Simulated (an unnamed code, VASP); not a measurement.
# SiO2: VASP beside the unnamed code, part 3 of 3

Aim: how closely do two programs agree when they are given the same cell, functional and k mesh? The cell is taken from a series of runs on this material, whose earlier steps may have relaxed, scaled, displaced or heated it; both programs get it as it stands.

VASP 6.6.1 and the unnamed code.

So far: Set-up; the unnamed code: zone-centre phonons, LDA, pair 1; VASP: zone-centre phonons, LDA, pair 1; Side by side.

## 5. VASP: zone-centre phonons, LDA, pair 2

Level of this step: LDA; plane waves and PAW (Si, O) (VASP).

Second derivatives magnify differences that forces hide, and they need a tight electronic threshold.

The input, INCAR:

```
SYSTEM = SiO2
PREC = Accurate
ENCUT = 600
EDIFF = 1E-08
NELM = 120
ISMEAR = 0
SIGMA = 0.01
LREAL = .FALSE.
ALGO = Normal
GGA = CA
NBANDS = 14
LORBIT = 11
LWAVE = .FALSE.
LCHARG = .FALSE.
ISIF = 2
LDIPOL = .TRUE.
IDIPOL = 3
DIPOL = 0.5 0.5 0.348
LVHAR = .TRUE.
IBRION = 8
LASPH = .TRUE.
GGA_COMPAT = .FALSE.
EFERMI = MIDGAP
NELMDL = -8
KPAR = 2
```

The input, POSCAR:

```
SiO2
1.0
    2.5568390581      0.0000000000      0.0000000000
   -1.2784195290      2.2366541189      0.0000000000
    0.0000000000      0.0000000000     28.7000000000
Si O
1 2
Direct
    0.3331292309      0.6662584618      0.3484320557
    0.6667687179      0.3335374357      0.3857192550
    0.6667687179      0.3335374357      0.3111448565
```

The input, KPOINTS:

```
Automatic mesh
0
Gamma
12 12 1
0 0 0
```

Potentials, in the order of the species: Si and O (LDA family, release 64).

Run with:

```
mpirun -np 2 vasp_std
```

Numbers of over 12 decimals in the logs are rounded to 6 here.

The log of the run:

```text
[... set-up lines as in an earlier step ...]
 entering main loop
       N       E                     dE             d eps       ncg     rms          rms(c)
DAV:   1     0.164492204014E+03    0.16449E+03   -0.64976E+03  1244   0.947E+02
DAV:   2    -0.875540558693E+01   -0.17325E+03   -0.15250E+03  2146   0.206E+02
DAV:   3    -0.248737412097E+02   -0.16118E+02   -0.16006E+02  1558   0.864E+01
DAV:   4    -0.251486909385E+02   -0.27495E+00   -0.27418E+00  1644   0.127E+01
[...]
DAV:  25    -0.228917294824E+02   -0.55301E-07   -0.18301E-10  1280   0.878E-05    0.221E-05
DAV:  26    -0.228917295186E+02   -0.36242E-07   -0.16673E-10  1124   0.852E-05    0.186E-05
DAV:  27    -0.228917295237E+02   -0.50262E-08    0.62265E-12  1268   0.333E-05
   1 F= -.22891730E+02 E0= -.22891730E+02  d E =0.000000E+00
 Linear response reoptimize wavefunctions to high precision
DAV:   1    -0.228917295300E+02   -0.63746E-08    0.91894E-12  1028   0.307E-05
DAV:   2    -0.228917295301E+02   -0.36380E-10    0.21020E-11  1244   0.707E-06
 Linear response DOF=           6
 Linear response progress:
[...]
RMM:  12    -0.342689798461E+00   -0.11307E-07   -0.11408E-08  2285   0.322E-05    0.794E-07
RMM:  13    -0.342689787231E+00    0.11230E-07   -0.12741E-08  2211   0.320E-05    0.779E-07
RMM:  14    -0.342689796894E+00   -0.96625E-08   -0.92320E-09  2228   0.325E-05    0.368E-07
 first order change of Fermi-energy  -0.40049E-01
 force on displaced ion       2 direction 2 :  -0.000  -1.041   0.253
 Linear response progress:
  Degree of freedom:   6/  6
       N       E                     dE             d eps       ncg     rms          rms(c)
RMM:   1    -0.403945777116E+00   -0.40395E+00    0.70617E-01  2965   0.482E+00
RMM:   2    -0.402004591255E+00    0.19412E-02   -0.21250E-02  2223   0.108E+00    0.346E-01
RMM:   3    -0.401636922311E+00    0.36767E-03   -0.85224E-03  2178   0.575E-01    0.151E-01
RMM:   4    -0.401791427296E+00   -0.15450E-03   -0.57642E-04  2246   0.172E-01    0.774E-02
[...]
RMM:  17    -0.402794706506E+00    0.35212E-06   -0.66582E-08  2353   0.982E-05    0.167E-06
RMM:  18    -0.402794651901E+00    0.54605E-07    0.20731E-08  2320   0.545E-05    0.174E-06
RMM:  19    -0.402794659954E+00   -0.80522E-08    0.68876E-09  2247   0.456E-05    0.453E-07
 first order change of Fermi-energy  -0.20559E+01
 force on displaced ion       2 direction 3 :   0.000   0.258 -40.078
 Linear response finished
```

From OUTCAR (step 5):

```text
  Total        1.2999182      0.4470646      0.0896308      0.0000000      0.0000000      0.0000000
  in kB       12.6894409      4.3641205      0.8749513      0.0000000      0.0000000      0.0000000
  external PRESSURE =       5.9761709 kB  Pullay stress =       0.0000000 kB

 POSITION                                       TOTAL-FORCE (eV/Angst)
 -----------------------------------------------------------------------------------
      0.00000      1.49019     10.00000         0.000000      0.005923      0.000000
      1.27842      0.74601     11.07014        -0.000000     -0.002961      0.085980
      1.27842      0.74601      8.92986        -0.000000     -0.002961     -0.085980
 -----------------------------------------------------------------------------------
    total drift:                               -0.000012     -0.000200      0.000108

[... 1 part as in an earlier step ...]

[... 1 further part left out ...]
```

## 6. The unnamed code: zone-centre phonons, LDA, pair 2

The same cell, functional (in two slightly different forms) and mesh now go to the unnamed code, which takes its cutoff from its data sets.

The cell is taken from a series of runs on this material, whose earlier steps may have relaxed, scaled, displaced or heated it; both programs get it as it stands.

The input, input.yaml:

```yaml
crystal:
  lattice:
    - [2.5568390581, 0.0, 0.0]
    - [-1.278419529, 2.2366541189, 0.0]
    - [0.0, 0.0, 28.7]
  atoms:
    - { symbol: Si, position: [0.3331292309, 0.6662584618, 0.3484320557] }
    - { symbol: O, position: [0.6667687179, 0.3335374357, 0.385719255] }
    - { symbol: O, position: [0.6667687179, 0.3335374357, 0.3111448565] }
  periodic: [true, true, false]
kpoints:
  mp_grid: { grid: [12, 12, 1] }
hamiltonian:
  xc: lda
  pseudopotentials: { kind: paw, paw: { folder: soft_1 }, xc_functional: pbe }
scf:
  occupations: { method: fixed }
output:
  eigenvalues: true
phonons:
  method: dfpt
```

Run with:

```
dft run input.yaml --threads 4 --pin off --max-ram 16384MiB --backend cpu --events-out ev --progress --plain --runs-dir out
```

The log of the run:

```text
[...]
Crystal: 3 atoms, lattice volume = 164.129 Å³
Basis set: ecut = 420 eV, 3277 PW (Γ), exchange–correlation on 36×36×384 points (8 copies of the dense FFT grid, shifted against one another)
Bands: 12, of which v1, the nominal top of the filled ones, is band 8 counted from 1 (7 counted from 0)
Symmetry: 4 space group operations
[...]
k-point 42: bands = [... 4 lower, -14.4125, -13.4417, -12.3074, -9.1889, -3.5723, -0.6253, 3.1345, 4.5685]
  ° read free of the cell's end (the report's vacuum.weakly_bound_levels)
[...]
ASR residual: 4.259e-5 → 0.000e0 eV/Å²; symmetrization residual: 2.849e-6 eV/Å²
[...]
ASR residual per site (eV/Å²): 2.90e-5 4.26e-5 4.22e-5
  Γ frequencies (cm⁻¹): -267.08 -250.03 0.00 0.00 0.00 460.71 476.14 874.01 922.01
[...]
[key lines of the parts left out:]
SCF converged after 9 iterations
Free energy (F): -1719.661756 eV
Fermi energy:    -9.042555 eV
```

Run time: 19 s. Hardware: 4 threads of Arm Neoverse V1, shared host; peak memory 0.54 GiB.

## 7. Differences

Both answers:

| quantity | unnamed code | VASP | difference |
| --- | --- | --- | --- |
| frequency 3 of the sorted lists (cm⁻¹) | 0.0 | -147.8 | +147.8 |

That frequency is where the two lists differ most. Here are all the zone-centre modes by rising frequency (cm⁻¹; imaginary ones negative). Three are rigid translations and should lie at zero:

| program | modes |
| --- | --- |
| unnamed code | -267.1, -250.0, 0.0, 0.0, 0.0, 460.7, 476.1, 874.0, 922.0 |
| VASP | -259.3, -240.7, -147.8, -0.1, -0.1, 468.3, 483.8, 873.4, 995.3 |

Not compared: the zone-centre modes one by one (VASP has an acoustic mode far from zero). Where the cell holds vacuum, a pressure given here is an average over it and none of the material.

## 8. VASP: zone-centre phonons, LDA, pair 3

Second derivatives magnify differences that forces hide, and they need a tight electronic threshold.

INCAR is that of step 5.

The input, POSCAR:

```
SiO2
1.0
    2.5826657152      0.0000000000      0.0000000000
   -1.2913328576      2.2142875777      0.0000000000
    0.0000000000      0.0000000000     28.7000000000
Si O
1 2
Direct
    0.3334926668      0.6669853336      0.3484320557
    0.6665869999      0.3331739998      0.3857193645
    0.6665869999      0.3331739998      0.3111447469
```

KPOINTS is that of step 5.

Run with:

```
mpirun -np 2 vasp_std
```

The log of the run:

```text
[... set-up lines as in an earlier step ...]
 entering main loop
       N       E                     dE             d eps       ncg     rms          rms(c)
DAV:   1     0.163009036008E+03    0.16301E+03   -0.65961E+03  1228   0.954E+02
DAV:   2    -0.896014457999E+01   -0.17197E+03   -0.15079E+03  2168   0.208E+02
DAV:   3    -0.248888428838E+02   -0.15929E+02   -0.15810E+02  1540   0.865E+01
DAV:   4    -0.251488922752E+02   -0.26005E+00   -0.25918E+00  1630   0.126E+01
[...]
DAV:  25    -0.228917586963E+02   -0.53713E-07   -0.19194E-10  1298   0.924E-05    0.232E-05
DAV:  26    -0.228917587349E+02   -0.38589E-07   -0.17814E-10  1112   0.857E-05    0.192E-05
DAV:  27    -0.228917587406E+02   -0.56821E-08   -0.34918E-12  1220   0.343E-05
   1 F= -.22891759E+02 E0= -.22891759E+02  d E =0.000000E+00
 Linear response reoptimize wavefunctions to high precision
DAV:   1    -0.228917587471E+02   -0.65023E-08    0.14463E-11  1064   0.312E-05
DAV:   2    -0.228917587471E+02   -0.13642E-10    0.19496E-11  1226   0.727E-06
 Linear response DOF=           6
 Linear response progress:
[...]
RMM:   9    -0.342528378639E+00    0.95519E-06    0.29537E-08  2365   0.176E-04    0.416E-05
RMM:  10    -0.342528725393E+00   -0.34675E-06    0.34426E-08  2383   0.678E-05    0.101E-05
RMM:  11    -0.342528735168E+00   -0.97747E-08    0.32779E-08  2375   0.331E-05    0.264E-06
 first order change of Fermi-energy   0.38105E-01
 force on displaced ion       2 direction 2 :  -0.000  -1.513  -0.253
 Linear response progress:
  Degree of freedom:   6/  6
       N       E                     dE             d eps       ncg     rms          rms(c)
RMM:   1    -0.404021972623E+00   -0.40402E+00    0.70551E-01  2966   0.482E+00
RMM:   2    -0.402008582560E+00    0.20134E-02   -0.21591E-02  2221   0.108E+00    0.346E-01
RMM:   3    -0.401625853793E+00    0.38273E-03   -0.84451E-03  2182   0.575E-01    0.151E-01
RMM:   4    -0.401790349543E+00   -0.16450E-03   -0.59755E-04  2247   0.172E-01    0.774E-02
[...]
RMM:  17    -0.402791675607E+00    0.35022E-06    0.12855E-07  2351   0.910E-05    0.180E-06
RMM:  18    -0.402791622127E+00    0.53480E-07    0.17787E-07  2319   0.443E-05    0.185E-06
RMM:  19    -0.402791627011E+00   -0.48842E-08    0.62342E-08  2256   0.372E-05    0.446E-07
 first order change of Fermi-energy  -0.20560E+01
 force on displaced ion       2 direction 3 :   0.000  -0.323 -40.077
 Linear response finished
```

Parts of OUTCAR (step 8):

```text
  Total        0.4548230      1.2916437      0.0891633      0.0000000      0.0000000      0.0000000
  in kB        4.4398557     12.6086677      0.8703873      0.0000000      0.0000000      0.0000000
  external PRESSURE =       5.9729702 kB  Pullay stress =       0.0000000 kB

 POSITION                                       TOTAL-FORCE (eV/Angst)
 -----------------------------------------------------------------------------------
     -0.00000      1.47690     10.00000        -0.000000     -0.005822     -0.000000
      1.29133      0.73774     11.07015         0.000000      0.002911      0.085764
      1.29133      0.73774      8.92985         0.000000      0.002911     -0.085764
 -----------------------------------------------------------------------------------
    total drift:                                0.000011     -0.000227      0.000115

[... 1 part as in an earlier step ...]

[... 1 further part left out ...]
```

## 9. The unnamed code: zone-centre phonons, LDA, pair 3

The same cell, functional (in two slightly different forms) and mesh now go to the unnamed code, which takes its cutoff from its data sets.

The cell is taken from a series of runs on this material, whose earlier steps may have relaxed, scaled, displaced or heated it; both programs get it as it stands.

input.yaml, the sections that differ from step 6:

```yaml
crystal:
  lattice:
    - [2.5826657152, 0.0, 0.0]
    - [-1.2913328576, 2.2142875777, 0.0]
    - [0.0, 0.0, 28.7]
  atoms:
    - { symbol: Si, position: [0.3334926668, 0.6669853336, 0.3484320557] }
    - { symbol: O, position: [0.6665869999, 0.3331739998, 0.3857193645] }
    - { symbol: O, position: [0.6665869999, 0.3331739998, 0.3111447469] }
  periodic: [true, true, false]
# kpoints, hamiltonian, scf, output, phonons: as in step 6
```

Run with:

```
dft run input.yaml --threads 4 --pin off --max-ram 16384MiB --backend cpu --events-out ev --progress --plain --runs-dir out
```

The log of the run:

```text
[...]
Crystal: 3 atoms, lattice volume = 164.129 Å³
Basis set: ecut = 420 eV, 3285 PW (Γ), exchange–correlation on 36×36×384 points (8 copies of the dense FFT grid, shifted against one another)
Bands: 12, of which v1, the nominal top of the filled ones, is band 8 counted from 1 (7 counted from 0)
Symmetry: 4 space group operations
[...]
k-point 42: bands = [... 4 lower, -14.3570, -13.4729, -12.3239, -9.2066, -3.5432, -0.5564, 3.2826, 4.6112]
  ° read free of the cell's end (the report's vacuum.weakly_bound_levels)
[...]
ASR residual: 7.696e-5 → 0.000e0 eV/Å²; symmetrization residual: 2.939e-6 eV/Å²
[...]
ASR residual per site (eV/Å²): 2.33e-5 7.68e-5 7.70e-5
  Γ frequencies (cm⁻¹): -266.86 -250.28 0.00 0.00 0.00 460.87 475.95 874.00 922.01
[...]
[key lines of the parts left out:]
SCF converged after 9 iterations
Free energy (F): -1719.661786 eV
Fermi energy:    -9.042562 eV
```

Wall time 20 s (4 threads of Arm Neoverse V1, shared host); peak memory 0.54 GiB.

## 10. Differences

Both answers:

| quantity | unnamed code | VASP | difference |
| --- | --- | --- | --- |
| frequency 3 of the sorted lists (cm⁻¹) | 0.0 | -147.8 | +147.8 |

That frequency is where the two lists differ most. Here are all the zone-centre modes by rising frequency (cm⁻¹; imaginary ones negative). Three are rigid translations and should lie at zero:

| program | modes |
| --- | --- |
| unnamed code | -266.9, -250.3, 0.0, 0.0, 0.0, 460.9, 475.9, 874.0, 922.0 |
| VASP | -259.0, -240.8, -147.8, -0.1, 0.0, 468.4, 483.6, 873.3, 995.4 |

Not compared: the zone-centre modes one by one (VASP has an acoustic mode far from zero). Where the cell holds vacuum, a pressure given here is an average over it and none of the material.

## 11. Summary of results

```yaml
difference_in_frequency_3_of_the_sorted_lists_zone_centre_phonons_lda_pair_1: 148 cm⁻¹
difference_in_frequency_3_of_the_sorted_lists_zone_centre_phonons_lda_pair_2: 148 cm⁻¹
difference_in_frequency_3_of_the_sorted_lists_zone_centre_phonons_lda_pair_3: 148 cm⁻¹
```

**Reading.** The difference in frequency 3 of the sorted lists is 148 cm⁻¹ (zone-centre phonons, LDA, pair 1). What causes the difference of the zone-centre phonons, LDA, pair 1 pair stays open here. What causes the difference of the zone-centre phonons, LDA, pair 2 pair stays open here. What causes the difference of the zone-centre phonons, LDA, pair 3 pair stays open here. 1 further pair of this series is not shown here. How closely two codes agree says nothing of how well the functional describes the real material.

## Correction: the dipole correction in a response run

Step 3, named below, is in an earlier part.

The input of VASP's phonon run in step 3 combines linear response (IBRION = 8) with the dipole correction (LDIPOL). VASP doesn't warn of that, but in this version the combination can spoil the modes that move atoms along the normal. The modes show it: a free slab can be moved in any direction at no cost, so three of them must be zero, yet only two lie within 10 cm⁻¹ of zero.

The rerun leaves the dipole correction out. Changes to INCAR:

```diff
-LDIPOL = .TRUE.
-IDIPOL = 3
-DIPOL = 0.5 0.5 0.348
-LVHAR = .TRUE.
```

The runs of the test:

| run | LDIPOL |
| --- | --- |
| first run | on |
| rerun | off |
| finite displacements | on |

The modes in cm⁻¹, with imaginary ones negative and each column sorted, so that a row need not be the same vibration throughout:

| no. | first run | rerun | finite displacements |
| --- | --- | --- | --- |
| 1 | -256.8 | -256.8 | -257.8 |
| 2 | -221.3 | -221.2 | -223.7 |
| 3 | -147.9 | -0.1 | -0.1 |
| 4 | -0.1 | -0.1 | 0.0 |
| 5 | -0.1 | 0.4 | 0.2 |
| 6 | 471.5 | 471.5 | 471.7 |
| 7 | 499.9 | 499.9 | 500.0 |
| 8 | 876.0 | 874.9 | 875.0 |
| 9 | 1004.7 | 920.6 | 925.9 |

Finite displacements (IBRION = 6) are an independent check, and do work with the dipole correction. Row by row, the rerun and that check differ by at most 5.3 cm⁻¹. The first run was on 2 MPI ranks of Intel Xeon Platinum 8488C (Sapphire Rapids), shared host. The new runs used another build of VASP 6.6.1, on 2 MPI ranks of AMD EPYC (Zen 3) in a virtual machine, shared host.

Other runs of this study shared this setting, and were rerun too (modes are numbered from the lowest):

| run | quantity | first | rerun |
| --- | --- | --- | --- |
| LDA phonon run, first cell vector 2.557 Å (step 5) | mode 3 (cm⁻¹) | -147.8 | -0.1 |
|  | mode 9 (cm⁻¹) | 995.3 | 911.2 |
| LDA phonon run, first cell vector 2.583 Å (step 8) | mode 3 (cm⁻¹) | -147.8 | -0.1 |
|  | mode 9 (cm⁻¹) | 995.4 | 911.3 |

Row by row, the first run and the rerun differ most at no. 3 (-147.9 against -0.1 cm⁻¹) and no. 9 (1004.7 against 920.6 cm⁻¹). The new values replace the first ones. The other numbers above are still those of the first settings.

[Lines on the potential files, build, host, timing and source positions are cut from VASP's logs without a mark.]

[Logs are printed without paths, hosts, clocks, repeated set-up lines and the standing remarks that a program may print on its own settings, such as how far it seeks lower states.]

[Hosts, paths, dates, database ids (printed as entryN), source tags and the programs' standing remarks are cut or masked in the printed files.]

[VASP runs that did not converge can be left out without a line of their own.]
